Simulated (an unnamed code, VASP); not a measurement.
# SiTe2: VASP beside the unnamed code, part 2 of 2

One calculation is typed for both programs; each brings its own data sets. How far apart do they land? The cell is taken from a series of runs on this material, whose earlier steps may have relaxed, scaled, displaced or heated it; both programs get it as it stands.

VASP 6.6.1 and the unnamed code.

So far: Set-up; VASP: zone-centre phonons, PBEsol.

## (3) the unnamed code: zone-centre phonons, PBEsol

Level of this step: the unnamed code beside VASP: Kohn-Sham DFT, plane waves, PBEsol (unnamed code).

The unnamed code runs on its PAW soft_1 files.

The same cell, functional, mesh and smearing now go to the unnamed code, which takes its cutoff from its data sets.

File input.yaml:

```yaml
crystal:
  lattice:
    - [3.8143980082, 0.0, 0.0]
    - [-1.9071990041, 3.2385937012, 0.0]
    - [0.0, 0.0, 30.424]
  atoms:
    - { symbol: Si, position: [0.0, 0.0, 0.328687878] }
    - { symbol: Te, position: [0.3351465977, 0.6702931954, 0.3815029068] }
    - { symbol: Te, position: [0.6648534023, 0.3297068046, 0.2758728492] }
  periodic: [true, true, false]
kpoints:
  mp_grid: { grid: [15, 15, 1] }
hamiltonian:
  xc: pbesol
  pseudopotentials: { kind: paw, paw: { folder: soft_1 }, xc_functional: pbe }
scf:
  occupations: { method: methfessel_paxton, width: 0.2 }
output:
  eigenvalues: true
phonons:
  method: dfpt
```

Launch:

```console
> dft run input.yaml --threads 8 --pin off --max-ram 16384MiB --backend cpu --events-out ev --progress --plain --runs-dir out
```

Numbers of over 12 decimals in the logs are rounded to 6 here.

What it wrote:

```text
Warning: crystal.symmetry: narrowed to the stabiliser of the run's FFT grids — unitary ops 4 → 2. A phonons.method: dfpt run fills in the rows of the dynamical matrix that it does not solve by its symmetry operations, which is exact only for operations that map its FFT grids onto themselves: filled in by any other, the frequencies could depend on the order in which like atoms are typed, or, by more than the grids' own error, on where the crystal sits among the grids' points. Excluded: 2 operations. The run can therefore solve more perturbations, solve them on more k-points, or both, and cost more. [rest of the remark cut]
Engine: dft, aarch64-unknown-linux-gnu
Pseudopotentials: kind: paw
Pseudopotential: Si, paw, valence charge 4, recommended cutoff 420 eV (normal), soft_1/Si.paw
Pseudopotential: Te, paw, valence charge 16, recommended cutoff 420 eV (normal), soft_1/Te.paw
Functional definition: PBEsol
  exchange = pbesol_x
  correlation = pbesol_c
Crystal: 3 atoms, lattice volume = 375.836 Å³
Basis set: ecut = 420 eV, 7381 PW (Γ), exchange–correlation on 54×54×432 points (8 copies of the dense FFT grid, shifted against one another)
Bands: 22, of which v1, the nominal top of the filled ones, is band 18 counted from 1 (17 counted from 0)
Symmetry: 4 space group operations
k-points: 64 of 225 (irreducible under 2 space group operations, time reversal used)
Non-local potential: Si, projectors of the file, l = 0: 2, l = 1: 2, l = 2: 1
Non-local potential: Te, projectors of the file, l = 0: 2, l = 1: 2, l = 2: 2, l = 3: 1
PAW form: soft (Blöchl's): semilocal exchange-correlation on the pseudo side does not see the compensation charge
PAW frozen core: Si, regenerated for the run's functional, and the local potential with it (the file was generated under x = pbe(κ = 0.804, μ = 0.219515), c = pbe(β = 0.066725))
PAW frozen core: Te, regenerated for the run's functional, and the local potential with it (the file was generated under x = pbe(κ = 0.804, μ = 0.219515), c = pbe(β = 0.066725))
PAW one-centre angular grid: Si, 110 points (default); XC on 64 Gauss nodes
PAW one-centre angular grid: Te, 590 points (default); XC on 64 Gauss nodes
Initial density: superposition of atomic densities (neutral atoms: chi_scale 0, normalization atom)
Initial wavefunctions: pseudopotential atomic-orbital guess
Functional: x = pbesol(κ = 0.804, μ = 0.123457), c = pbesol(β = 0.046)
iter 1 solved again at ethr=1.46e-3 eV; its pass at ethr=3.10e-3 eV (dr2=5.26e-1 eV) is discarded
SCF iter   1: F=—  HF=-14424.669257 eV  |F-HF|=—  |Δ(HF+E_count)|=         —  Δρ=9.68e-3  dr2=5.37e-1  ethr=1.46e-3  ⟨swp⟩=1.6  Hψ=14081  notcnv=0
preconditioner: auto → LDOS  [metal: Δε(μ)=0.041 eV  Ē_g=8.518 eV  σ=0.200 eV  W_gap=0.17  n_scr=16 (ndim 8)  ℏωp=7.7 eV  f_vac=0.747  D(μ)=1.47/eV (n_scr^D=8)  β→1.0]
SCF iter   2: F=—  HF=-14424.589501 eV  |F-HF|=—  |Δ(HF+E_count)|=   7.98e-2  S|Δr|=    0.00e0  Δρ=3.48e-3  dr2=1.58e-1  ethr=1.46e-3  ⟨swp⟩=4.7  Hψ=3697  notcnv=0
SCF iter   3: F=—  HF=-14424.564141 eV  |F-HF|=—  |Δ(HF+E_count)|=   2.54e-2  S|Δr|=    0.00e0  Δρ=1.64e-3  dr2=2.29e-2  ethr=4.40e-4  ⟨swp⟩=3.8  Hψ=4083  notcnv=0
SCF iter   4: F=—  HF=-14424.558998 eV  |F-HF|=—  |Δ(HF+E_count)|=   5.14e-3  S|Δr|=    0.00e0  Δρ=2.66e-4  dr2=7.46e-4  ethr=6.35e-5  ⟨swp⟩=3.7  Hψ=3154  notcnv=0
SCF iter   5: F=—  HF=-14424.558875 eV  |F-HF|=—  |Δ(HF+E_count)|=   1.23e-4  S|Δr|=    0.00e0  Δρ=7.51e-5  dr2=3.98e-5  ethr=2.07e-6  ⟨swp⟩=3.9  Hψ=3190  notcnv=0
SCF iter   6: F=—  HF=-14424.558866 eV  |F-HF|=—  |Δ(HF+E_count)|=   9.01e-6  S|Δr|=    0.00e0  Δρ=1.28e-5  dr2=6.29e-7  ethr=1.11e-7  ⟨swp⟩=3.9  Hψ=3583  notcnv=0
SCF iter   7: F=—  HF=-14424.558912 eV  |F-HF|=—  |Δ(HF+E_count)|=   4.60e-5  S|Δr|=    0.00e0  Δρ=3.18e-6  dr2=4.28e-8  ethr=1.75e-9  ⟨swp⟩=3.1  Hψ=2981  notcnv=0
SCF iter   8: F=—  HF=-14424.558912 eV  |F-HF|=—  |Δ(HF+E_count)|=   6.20e-8  S|Δr|=    0.00e0  Δρ=7.00e-7  dr2=1.98e-9  ethr=1.19e-10  ⟨swp⟩=3.1  Hψ=3202  notcnv=0
SCF iter   9: F=—  HF=-14424.558912 eV  |F-HF|=—  |Δ(HF+E_count)|=   1.02e-8  S|Δr|=    0.00e0  Δρ=2.46e-7  dr2=2.33e-10  ethr=5.51e-12  ⟨swp⟩=3.6  Hψ=3522  notcnv=0
SCF iter  10: F=—  HF=-14424.558912 eV  |F-HF|=—  |Δ(HF+E_count)|=   1.47e-9  S|Δr|=    0.00e0  Δρ=5.09e-8  dr2=1.07e-11  ethr=1.00e-12  ⟨swp⟩=2.9  Hψ=2813  notcnv=0
SCF iter  11: F=-14424.558912 eV  HF=-14424.558912 eV  |F-HF|=4.55e-11  |Δ(HF+E_count)|=  5.35e-10  S|Δr|=    0.00e0  Δρ=9.31e-9  dr2=3.15e-13  ethr=1.00e-12  ⟨swp⟩=14.4  Hψ=10360  notcnv=0
SCF 1 converged in 11 iterations: F = -14424.558912 eV  dr2 = 3.15e-13
  greatest PAW one-centre occupation: 0.998 electrons in one spin orbital (limit 2), on the Te atom at site 2 (counted from 0), in its partial waves of l = 2
DFPT response loops at Γ: preconditioner auto → none (partly filled bands, converged f_vac=0.752); β = 0.50; Broyden in place of MSR1
SCF converged after 11 iterations
Stability not checked: this state was not tested for a lower state beside it, because cold or Methfessel-Paxton smearing, or corrected tetrahedra, fill the levels in a way that the test cannot read (fill_not_monotonic; see scf.lower_state_search)
Free energy (F): -14424.558912 eV
Harris-Foulkes:  -14424.558912 eV  (|F-HF|=4.55e-11)
Internal energy: -14424.558787 eV  (E = F + TS)
E sigma→0 (E₀):  -14424.558881 eV
Entropy (-TS):   -0.000124 eV (-0.041 meV/atom)
Fermi energy:    -4.951733 eV
--- Per-component energies (eV) ---
  E_band       = -991.977032
  E_kinetic    = 386.583251
  E_local      = -57998.622275  (includes V_loc(G=0)·N_el)
  E_nonlocal   = 157.913223
  E_hartree    = 28753.766722
  E_xc         = -299.099934
  E_vxc        = -251.777302  (∫ρ·V_xc dr)
  E_paw        = -9684.338569  (= ΣΔE_a)
  E_vpaw       = -793.607592  (= ΣTr[D̂ρ^β])
  E_aug_tail   = 0.000213  (compensation charges beyond the density's cutoff)
  E_ewald      = 24258.457398
  E_core_change = 0.781183  (= ΣΔE_core)
  E_smearing   = -0.000124  (= −TS)
  E_closure    = 0.000000  (closes the sum)
  Σ components = -14424.558912   (vs F -14424.558912, Δ=0.00e0)
--- Band table (eV; the first three rows and the last of 64) ---
  k-point 0: bands = [... 14 lower, -5.5980, -5.4114, -4.9843, -4.8588, -3.5536, -1.9193 (-1.9192°), -1.6688, -1.5353]
  k-point 1: bands = [... 14 lower, -6.0737, -5.8723, -5.2098, -4.8462, -3.1235, -1.9118 (-1.9118°), -1.6000, -1.3315]
  k-point 2: bands = [... 14 lower, -6.6753, -6.3435, -5.9801, -4.7740, -2.9842, -1.9299, -1.3689, -0.6977]
  k-point 63: bands = [... 14 lower, -8.8148, -7.9995, -6.9009, -5.7296, -3.6955, -1.7920, -0.3892, 0.2097]
  ° read free of the cell's end (the report's vacuum.weakly_bound_levels)
--- Phonons (Γ-DFPT): 9 representative perturbations + reference, on 64 of 225 k-points (Σ response iterations 33) ---
  ASR residual: 2.972e-5 → 0.000e0 eV/Å²; symmetrization residual: 1.029e-5 eV/Å²
  The last average, over the group as it would stand without the narrowing to the FFT grids, took up to 6.975e-7 eV/Å² of the zone centre's force constants
  ASR residual per site (eV/Å²): 2.97e-5 9.07e-6 1.01e-5
  Γ frequencies (cm⁻¹): 0.00 0.00 0.00 79.55 81.98 146.07 201.88 205.79 306.28
  non-analytic LO–TO correction: not included (Born effective charges unavailable; polar crystals: no LO–TO splitting at Γ)
```

It took 65 s on 8 threads of Arm Neoverse V2, shared host; peak memory 2.1 GiB.

## (4) Comparison

Known differences besides the potentials themselves: the unnamed code cuts the interaction across the vacuum, VASP repeats the sheet with a dipole correction (LDIPOL); the data sets hold 36 valence electrons in the unnamed code (on its PAW soft_1 files) and 16 in VASP; the cutoff is 420 eV in the unnamed code and 500 eV in VASP; the unnamed code makes its cores anew for this functional, VASP keeps those of its PBE data sets. Total energies have different zeros and are not compared.

The two programs side by side:

```
                              quantity  unnamed  VASP  difference
frequency 1 of the sorted lists (cm⁻¹)     0.0  -87.9       +87.9
```

That frequency is where the two lists differ most. Here are all the zone-centre modes by rising frequency (cm⁻¹; imaginary ones negative). Three are rigid translations and should lie at zero:

```
program                                                     modes
 unnamed    0.0, 0.0, 0.0, 79.5, 82.0, 146.1, 201.9, 205.8, 306.3
   VASP  -87.9, -0.1, 0.0, 80.4, 82.8, 146.9, 205.2, 208.9, 280.0
```

Not compared: the zone-centre modes one by one (VASP has an acoustic mode far from zero). Where the cell holds vacuum, a pressure given here is an average over it and none of the material.

## (5) Outcome

```
difference in frequency 1 of the sorted lists (zone-centre phonons, PBEsol) : 88 cm⁻¹
```

The difference in frequency 1 of the sorted lists is 88 cm⁻¹ (zone-centre phonons, PBEsol). The data sets hold unlike numbers of valence electrons (36 in the unnamed code and 16 in VASP), so part of the differences may come from the potentials. What causes the difference of the zone-centre phonons, PBEsol pair stays open here. Such differences can come from data sets, numerical settings and the points named under the comparisons, not from the functional's error against experiment.

## A fault in the set-up: the dipole correction in a response run

The run discussed here is shown in an earlier part, not in this one.

The input of VASP's phonon run of SiTe2 at PBEsol combines linear response (IBRION = 8) with the dipole correction (LDIPOL). VASP doesn't warn of that, but in this version the combination can spoil the modes that move atoms along the normal. The modes show it: a free slab can be moved in any direction at no cost, so three of them must be zero, yet only two lie within 10 cm⁻¹ of zero.

The rerun leaves the dipole correction out. Changes to INCAR:

```diff
-LDIPOL = .TRUE.
-IDIPOL = 3
-DIPOL = 0.5 0.5 0.329
-LVHAR = .TRUE.
-KPAR = 2
+KPAR = 8
```

KPAR shares the k points among the ranks. Before and after:

| run | LDIPOL |
| --- | --- |
| first run | on |
| rerun | off |
| finite displacements | on |

The modes in cm⁻¹, with imaginary ones negative and each column sorted, so that a row need not be the same vibration throughout:

| no. | first run | rerun | finite displacements | unnamed code, unchanged |
| --- | --- | --- | --- | --- |
| 1 | -87.9 | -0.2 | -0.1 | 0.0 |
| 2 | -0.1 | -0.1 | 0.0 | 0.0 |
| 3 | 0.0 | 0.0 | 0.0 | 0.0 |
| 4 | 80.4 | 80.4 | 80.3 | 79.5 |
| 5 | 82.8 | 82.8 | 82.8 | 82.0 |
| 6 | 146.9 | 146.8 | 146.8 | 146.1 |
| 7 | 205.2 | 205.2 | 205.1 | 201.9 |
| 8 | 208.9 | 209.0 | 209.0 | 205.8 |
| 9 | 280.0 | 308.7 | 308.8 | 306.3 |

Finite displacements (IBRION = 6) are an independent check, and do work with the dipole correction. Row by row, the rerun and that check differ by at most 0.2 cm⁻¹. The first run was on 2 MPI ranks of AMD EPYC 7R43 (Zen 3), shared host. The new runs used another build of VASP 6.6.1, on 8 MPI ranks of AMD EPYC (Zen 3) in a virtual machine, shared host.

Row by row, the first run and the rerun differ most at no. 1 (-87.9 against -0.2 cm⁻¹) and no. 9 (280.0 against 308.7 cm⁻¹). Row by row, the rerun and the unnamed code differ by at most 3.4 cm⁻¹. The new values replace the first ones. The other numbers above are still those of the first settings.

[Lines on the potential files, build, host, timing and source positions are cut from VASP's logs without a mark.]

[Logs are printed without paths, hosts, clocks, repeated set-up lines and the standing remarks that a program may print on its own settings, such as how far it seeks lower states.]

[Hosts, paths, dates, database ids (printed as entryN), source tags and the programs' standing remarks are cut or masked in the printed files.]

[VASP runs that did not converge can be left out without a line of their own.]
